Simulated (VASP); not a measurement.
# Pr3Sn (Pm-3m) in VASP: relaxation of cell and atoms with PBEsol

Aim: the relaxation of cell and atoms of Pr3Sn with PBEsol.

Program: VASP 6.6.1. These are calculated values, not measurements. Logs are shortened: lines on timing, memory, paths and dates and some standing lists are left out, and cuts for length are marked.

**1. The cell of the first run**

The structure is cubic, space group Pm-3m (No. 221). Conventional cell: a = 4.940 Å, b = 4.940 Å, c = 4.940 Å, α = 90.00°, β = 90.00°, γ = 90.00°. Within 4.6 Å of Pr (site symmetry 4/mmm) lie 8 Pr at 3.49 Å and 4 Sn at 3.49 Å. Sn (site symmetry m-3m) has 12 Pr at 3.49 Å within 4.6 Å.

**2. Relaxation of cell and atoms, PBEsol, collinear spin, ferromagnetic start**

Contents of INCAR:

```
ALGO = Normal ; EDIFF = 1E-6
EDIFFG = -0.005 ; ENCUT = 600
GGA = PS ; IBRION = 2
ISIF = 3 ; ISMEAR = -1
ISPIN = 2 ; LASPH = True
LCHARG = False ; LMAXMIX = 6
LORBIT = 11 ; LREAL = False
LWAVE = False ; MAGMOM = 2 2 2 0
NELM = 150 ; NSW = 100
PREC = Accurate ; SIGMA = 0.05
```

Contents of KPOINTS:

```
k-points
0
Gamma
  7 7 7
```

Contents of POSCAR:

```
Pr3Sn
1.0
    4.9395925132      0.0000000000      0.0000000000
    0.0000000000      4.9395925132      0.0000000000
    0.0000000000      0.0000000000      4.9395925132
Pr Sn
3 1
Direct
    0.0000000000      0.5000000000      0.5000000000
    0.5000000000      0.0000000000      0.5000000000
    0.5000000000      0.5000000000      0.0000000000
    0.0000000000      0.0000000000      0.0000000000
```

Potentials or basis: VASP PAW PBE potentials, release 64 (Pr, Sn_d).

Run with:

```sh
$ cat potpaw_PBE.64/Pr/POTCAR potpaw_PBE.64/Sn_d/POTCAR > POTCAR
$ mpirun -np 1 vasp_std > vasp.out
```

OUTCAR:

```text
EDIFF = 1E-6
   EDIFFG = -0.005
   ENCUT = 600
   GGA = PS
   IBRION = 2
   ISIF = 3
   ISMEAR = -1
   ISPIN = 2
   LASPH = True
   LORBIT = 11
   LREAL = False
   NELM = 150
   NSW = 100
   PREC = Accurate

 ion  position               nearest neighbor table
   1  0.000  0.500  0.500-   2 3.49   3 3.49   4 3.49   3 3.49   4 3.49   2 3.49   4 3.49   4 3.49
                             2 3.49   3 3.49   3 3.49   2 3.49
   2  0.500  0.000  0.500-   1 3.49   3 3.49   4 3.49   3 3.49   4 3.49   1 3.49   3 3.49   3 3.49
                             1 3.49   4 3.49   4 3.49   1 3.49
   3  0.500  0.500  0.000-   1 3.49   2 3.49   4 3.49   1 3.49   2 3.49   2 3.49   4 3.49   2 3.49
                             1 3.49   4 3.49   1 3.49   4 3.49
   4  0.000  0.000  0.000-   1 3.49   2 3.49   3 3.49   1 3.49   2 3.49   1 3.49   3 3.49   1 3.49
                             2 3.49   3 3.49   2 3.49   3 3.49

  LATTYP: Found a simple cubic cell.
 ALAT       =     4.9395925132

  Lattice vectors:

 A1 = (   4.9395925132,   0.0000000000,   0.0000000000)
 A2 = (   0.0000000000,   4.9395925132,   0.0000000000)
 A3 = (   0.0000000000,   0.0000000000,   4.9395925132)

Analysis of symmetry for initial positions (statically):
=====================================================================
 Subroutine PRICEL returns:
 Original cell was already a primitive cell.

 Routine SETGRP: Setting up the symmetry group for a
 simple cubic supercell.

 Subroutine GETGRP returns: Found 48 space group operations
 (whereof 48 operations were pure point group operations)
 out of a pool of 48 trial point group operations.

The static configuration has the point symmetry O_h .

Analysis of symmetry for dynamics (positions and initial velocities):
=====================================================================
 Subroutine PRICEL returns:
 Original cell was already a primitive cell.

 Routine SETGRP: Setting up the symmetry group for a
 simple cubic supercell.

 Subroutine GETGRP returns: Found 48 space group operations
 (whereof 48 operations were pure point group operations)
 out of a pool of 48 trial point group operations.

The dynamic configuration has the point symmetry O_h .

Analysis of structural, dynamic, and magnetic symmetry:
=====================================================================
 Subroutine PRICEL returns:
 Original cell was already a primitive cell.

 Routine SETGRP: Setting up the symmetry group for a
 simple cubic supercell.

 Subroutine GETGRP returns: Found 48 space group operations
 (whereof 48 operations were pure point group operations)
 out of a pool of 48 trial point group operations.

The overall configuration has the point symmetry O_h .

 Subroutine INISYM returns: Found 48 space group operations
 (whereof 48 operations are pure point group operations),
 and found     1 'primitive' translations

----------------------------------------------------------------------------------------

                                     Primitive cell

  volume of cell :     120.5240

  direct lattice vectors                    reciprocal lattice vectors
     4.939592513  0.000000000  0.000000000     0.202445849  0.000000000  0.000000000
     0.000000000  4.939592513  0.000000000     0.000000000  0.202445849  0.000000000
     0.000000000  0.000000000  4.939592513     0.000000000  0.000000000  0.202445849

  length of vectors
     4.939592513  4.939592513  4.939592513     0.202445849  0.202445849  0.202445849

  position of ions in fractional coordinates (direct lattice)
     0.000000000  0.500000000  0.500000000
     0.500000000  0.000000000  0.500000000
     0.500000000  0.500000000  0.000000000
     0.000000000  0.000000000  0.000000000

  ion indices of the primitive-cell ions
   primitive index   ion index
                 1           1
                 2           2
                 3           3
                 4           4

----------------------------------------------------------------------------------------

 KPOINTS: k-points

Automatic generation of k-mesh.
 Grid dimensions read from file:
 generate k-points for:    7    7    7

 Generating k-lattice:

  Cartesian coordinates                     Fractional coordinates (reciprocal lattice)
     0.028920836  0.000000000  0.000000000     0.142857143  0.000000000  0.000000000
     0.000000000  0.028920836  0.000000000     0.000000000  0.142857143  0.000000000
     0.000000000  0.000000000  0.028920836     0.000000000  0.000000000  0.142857143

  Length of vectors
     0.028920836  0.028920836  0.028920836

  Shift w.r.t. Gamma in fractional coordinates (k-lattice)
     0.000000000  0.000000000  0.000000000

 Subroutine IBZKPT returns following result:
 ===========================================

 Found     20 irreducible k-points:

 Following reciprocal coordinates:
            Coordinates               Weight
  0.000000  0.000000  0.000000      1.000000
  0.142857  0.000000  0.000000      6.000000
  0.285714  0.000000  0.000000      6.000000
  0.428571  0.000000  0.000000      6.000000
  0.142857  0.142857  0.000000     12.000000
  0.285714  0.142857  0.000000     24.000000
[... 12 lines left out ...]
  0.428571  0.428571  0.285714     24.000000
  0.428571  0.428571  0.428571      8.000000
   k-points           NKPTS =     20   k-points in BZ     NKDIM =     20   number of bands    NBANDS=     34
   number of dos      NEDOS =    301   number of ions     NIONS =      4
   total plane-waves  NPLWV =  64000
   dimension x,y,z NGX =    40 NGY =   40 NGZ =   40
   dimension x,y,z NGXF=    80 NGYF=   80 NGZF=   80
   ions per type =               3   1
   NGX,Y,Z   is equivalent  to a cutoff of  13.46, 13.46, 13.46 a.u.
   NGXF,Y,Z  is equivalent  to a cutoff of  26.92, 26.92, 26.92 a.u.
 SYSTEM =  unknown system
   PREC   = accura    normal or accurate (medium, high low for compatibility)
   ISTART =      0    job   : 0-new  1-cont  2-samecut
   ICHARG =      2    charge: 1-file 2-atom 10-const
   ISPIN  =      2    spin polarized calculation?
   LNONCOLLINEAR =      F non collinear calculations
   LSORBIT =      F    spin-orbit coupling
   LASPH  =      T    aspherical Exc in radial PAW
   ENCUT  =  600.0 eV  44.10 Ry    6.64 a.u.   9.87  9.87  9.87*2*pi/ulx,y,z
   NELM   =    150;   NELMIN=  2; NELMDL= -5     # of ELM steps
   EDIFF  = 0.1E-05   stopping-criterion for ELM
   LREAL  =      F    real-space projection
   EDIFFG = -.5E-02   stopping-criterion for IOM
   NSW    =    100    number of steps for IOM
   IBRION =      2    ionic relax: 0-MD 1-quasi-New 2-CG
   NFREE  =      1    steps in history (QN), initial steepest desc. (CG)
   ISIF   =      3    stress and relaxation
   ISYM   =      2    0-nonsym 1-usesym 2-fastsym
   POTIM  = 0.5000    time-step for ionic-motion
   TEBEG  =    0.0;   TEEND  =   0.0 temperature during run
   PSTRESS=    0.0 pullay stress
   NELECT =      53.0000    total number of electrons
   NUPDOWN=      -1.0000    fix difference up-down
   EMIN   =  10.00;   EMAX   =-10.00  energy-range for DOS
   EFERMI =   0.00;   METHOD = LEGACY
   ISMEAR =    -1;   SIGMA  =   0.05  broadening in eV -4-tet -1-fermi 0-gaus
   EFERMI_NEDOS =   21; number of points for ismear=-14 and -15
   IALGO  =     38    algorithm
   IMIX   =      4    mixing-type and parameters
     AMIX     =   0.40;   BMIX     =  1.00
     AMIX_MAG =   1.60;   BMIX_MAG =  1.00
  volume/ion in A,a.u.               =      30.13       203.33
  Fermi-wavevector in a.u.,A,eV,Ry     =   1.244923  2.352562 21.086746  1.549832
  Thomas-Fermi vector in A             =   2.379168
   LORBIT       =     11    0 simple, 1 ext, 2 COOP (PROOUT), +10 PAW based schemes
   GGA     = PS    functional components
   LHFCALC =     F    Hartree Fock is set to
   AEXX    =    0.0000 exact exchange contribution
   IVDW    =     0    specifies the selected vdW correction
   LEPSILON=     F    determine dielectric tensor
   LRPA    =     F    only Hartree local field effects (RPA)
 conjugate gradient relaxation of ions
 spin polarized calculation
  energy-cutoff  :      600.00
  volume of cell :      120.52
 maximum number of plane-waves:      4044
 NGX is ok and might be reduce to    40
   NGX = 19   NGY = 19   NGZ = 19

--------------------------------------- Ionic step        1  -------------------------------------------

 number of electron      52.9999990 magnetization       8.7425052

 Free energy of the ion-electron system (eV)
  ---------------------------------------------------
  ext. energy  EPLUGINS =         0.00000000
  ---------------------------------------------------
  free energy    TOTEN  =       -24.18994084 eV

  energy without entropy =      -23.96028184  energy(sigma->0) =      -24.07511134

------------------------ aborting loop EDIFF was not reached (unconverged)  ----------------------------

  FORCE on cell =-STRESS in cart. coord.  units (eV):
  Direction    XX          YY          ZZ          XY          YZ          ZX
  --------------------------------------------------------------------------------------
  -------------------------------------------------------------------------------------
  Total       -3.9826172     -3.9826172     -3.9826172     -0.0000000      0.0000000     -0.0000000
  in kB      -52.9426621    -52.9426621    -52.9426621     -0.0000000      0.0000000     -0.0000000
  external PRESSURE =     -52.9426621 kB  Pullay stress =       0.0000000 kB

 VOLUME and BASIS-vectors are now :
 -----------------------------------------------------------------------------
  energy-cutoff  :      600.00
  volume of cell :      120.52
      direct lattice vectors                 reciprocal lattice vectors
     4.939592513  0.000000000  0.000000000     0.202445849  0.000000000  0.000000000
     0.000000000  4.939592513  0.000000000     0.000000000  0.202445849  0.000000000
     0.000000000  0.000000000  4.939592513     0.000000000  0.000000000  0.202445849
[... 86 lines left out ...]
  FREE ENERGIE OF THE ION-ELECTRON SYSTEM (eV)
  ---------------------------------------------------
  free  energy   TOTEN  =       -24.5156023703 eV

  energy  without entropy=      -24.3162863224  energy(sigma->0) =      -24.41594435

[... ionic steps 4 to 26 ...]

--------------------------------------- Ionic step       27  -------------------------------------------

 number of electron      52.9999995 magnetization       7.7492910

------------------------ aborting loop because EDIFF is reached ----------------------------------------

  FORCE on cell =-STRESS in cart. coord.  units (eV):
  Direction    XX          YY          ZZ          XY          YZ          ZX
  --------------------------------------------------------------------------------------
  -------------------------------------------------------------------------------------
  Total       -0.1034172     -0.1034172     -0.1034172     -0.0000000      0.0000000     -0.0000000
  in kB       -1.6063763     -1.6063763     -1.6063763     -0.0000000      0.0000000     -0.0000000
  external PRESSURE =      -1.6063763 kB  Pullay stress =       0.0000000 kB
[... 61 lines left out ...]
  energy  without entropy=      -24.3179150852  energy(sigma->0) =      -24.41683674

--------------------------------------- Ionic step       29  -------------------------------------------

 number of electron      52.9999995 magnetization       7.7480519

 Free energy of the ion-electron system (eV)
  ---------------------------------------------------
  ext. energy  EPLUGINS =         0.00000000
  ---------------------------------------------------
  free energy    TOTEN  =       -24.51575610 eV

  energy without entropy =      -24.31795598  energy(sigma->0) =      -24.41685604

 E-fermi :   8.3769     XC(G=0): -11.2854

 val. band max:        8.3766572325   @ k =   0.4286   0.4286   0.1429
 cond. band min:       8.3777183246   @ k =   0.2857   0.2857   0.1429
 fundamental gap:      0.0010610920
 Fermi energy:         8.3769006574

 spin component 1

 k-point     1 :       0.0000    0.0000    0.0000
  band No.  band energies     occupation
      1     -27.7254      1.00000
      2     -27.2330      1.00000
      3     -27.2330      1.00000
      4     -12.1142      1.00000
      5     -12.1142      1.00000
      6     -12.1142      1.00000
[... 729 lines left out ...]
     33       8.5181      0.05600
     34       8.6491      0.00430
 Fermi energy:         8.3769006574

 spin component 2

 k-point     1 :       0.0000    0.0000    0.0000
  band No.  band energies     occupation
      1     -26.6551      1.00000
      2     -26.1466      1.00000
      3     -26.1466      1.00000
      4     -12.1248      1.00000
      5     -12.1248      1.00000
      6     -12.1248      1.00000
[... 760 lines left out ...]
  FREE ENERGIE OF THE ION-ELECTRON SYSTEM (eV)
  ---------------------------------------------------
  free  energy   TOTEN  =       -24.5157561005 eV

  energy  without entropy=      -24.3179559758  energy(sigma->0) =      -24.41685604

 reached required accuracy - stopping structural energy minimisation

 total charge

# of ion       s       p       d       f       tot
--------------------------------------------------
    1        1.975   5.250   0.734   2.115  10.075
    2        1.975   5.250   0.734   2.115  10.075
    3        1.975   5.250   0.734   2.115  10.075
    4        1.138   1.361   9.964   0.000  12.463
--------------------------------------------------
tot          7.064  17.112  12.167   6.346  42.689

 magnetization (x)

# of ion       s       p       d       f       tot
--------------------------------------------------
    1       -0.001  -0.024   0.173   1.974   2.123
    2       -0.001  -0.024   0.173   1.974   2.123
    3       -0.001  -0.024   0.173   1.974   2.123
    4       -0.014  -0.060   0.016   0.000  -0.058
--------------------------------------------------
tot         -0.017  -0.131   0.537   5.923   6.311
```

It took 52 min on 1 thread of Intel Xeon 6975P-C (Granite Rapids), shared host; peak memory 0.43 GiB.

Results:

```yaml
Free_energy: -24.5158 eV
Relaxed_volume: 25.77 Å³/atom
Relaxed_cell: a = 4.689 Å, b = 4.689 Å, c = 4.689 Å, α = 90.00°, β = 90.00°, γ = 90.00°
Space_group_after_relaxing_to_0.1_Å: Pm-3m (No. 221)
Energy_gained_by_relaxing: 81.5 meV/atom
Ionic_steps: 29
Pressure_after_relaxing: 0.0 GPa
Net_moment: 7.75 μB per cell
Site_moments: Pr +2.12; Sn -0.06 μB
Valence_electrons_inside_the_program's_atomic_spheres: Pr 10.07; Sn 12.46
```

Step by step:
```csv
step,energy change (eV),largest force (eV/Å),pressure (GPa),volume (Å³)
1,0.0000,0.0000,-5.29,120.52
2,-0.3249,0.0000,-0.24,103.98
3,-0.3257,0.0000,-0.05,103.50
4,-0.3257,0.0000,-0.16,103.50
5,-0.3257,0.0000,-0.15,103.49
6,-0.3257,0.0000,-0.14,103.49
7,-0.3257,0.0000,-0.13,103.49
8,-0.3257,0.0000,-0.13,103.49
9,-0.3257,0.0000,-0.13,103.49
10,-0.3257,0.0000,-0.13,103.49
11,-0.3257,0.0000,-0.13,103.49
12,-0.3257,0.0000,-0.12,103.49
13,-0.3257,0.0000,-0.05,103.49
14,-0.3257,0.0000,-0.13,103.49
15,-0.3257,0.0000,-0.11,103.49
16,-0.3257,0.0000,-0.18,103.48
17,-0.3257,0.0000,-0.15,103.47
18,-0.3257,0.0000,-0.10,103.45
19,-0.3258,0.0000,-0.17,103.40
20,-0.3258,0.0000,-0.22,103.30
21,-0.3258,0.0000,-0.18,103.11
22,-0.3255,0.0000,0.25,102.73
23,-0.3258,0.0000,0.14,102.95
24,-0.3258,0.0000,0.21,103.05
25,-0.3258,0.0000,-0.08,103.32
26,-0.3258,0.0000,-0.19,103.25
27,-0.3258,0.0000,-0.16,103.15
28,-0.3258,0.0000,-0.04,103.10
29,-0.3258,0.0000,0.00,103.08
```

Final structure:
```
Pr Sn
1.0
     4.68883    0.00000    0.00000
     0.00000    4.68883    0.00000
     0.00000    0.00000    4.68883
Pr Sn
3 1
Direct
  0.00000 0.50000 0.50000
  0.50000 0.00000 0.50000
  0.50000 0.50000 0.00000
  0.00000 0.00000 0.00000
```

Caveat: the magnetic or orbital state may not be the lowest; the highest band isn't always empty, so the run may have too few bands; the PAW data sets were made with another functional, which shifts forces and pressure a little; spin-orbit coupling is left out, which moves the levels of the heavy elements; semilocal functionals describe open f shells poorly, which spoils levels, moments and volumes.

A closer look at the VASP input:

The output of the VASP run above holds a warning:

```
Your highest band is occupied at some k-points! Unless you are
performing a calculation for an insulator or semiconductor, without
unoccupied bands, you have included TOO FEW BANDS!! Please increase
the parameter NBANDS in file INCAR to ensure that the highest band
is unoccupied at all k-points. It is always recommended to include
a few unoccupied bands to accelerate the convergence of
molecular-dynamics runs (even for insulators or semiconductors),
since the presence of unoccupied bands improves wavefunction
prediction and helps to suppress 'band-crossings'.
```

With 34 bands the highest one wasn't always empty. A run without an empty band can't tell whether further states should be occupied, and if they should, its results are off.

So the calculation was run again with this line in the INCAR, all else as before:

```
NBANDS = 48
```

The warning no longer appears.

|  | first run | second run |
| --- | --- | --- |
| energy per atom, σ → 0 (eV) | -6.1042 | -6.1031 |
| relaxed volume per atom (Å³) | 25.77 | 25.88 |
| relaxed length of the first cell vector (Å) | 4.689 | 4.695 |
| size of the cell's net moment (μB) | 7.75 | 7.78 |

Here the values hardly move, which could only be known by checking.

Both runs used VASP 6.6.1, the later one in a build with local bug fixes. The second took 20 min on one core of an Intel Xeon 6975P-C, on a shared host.
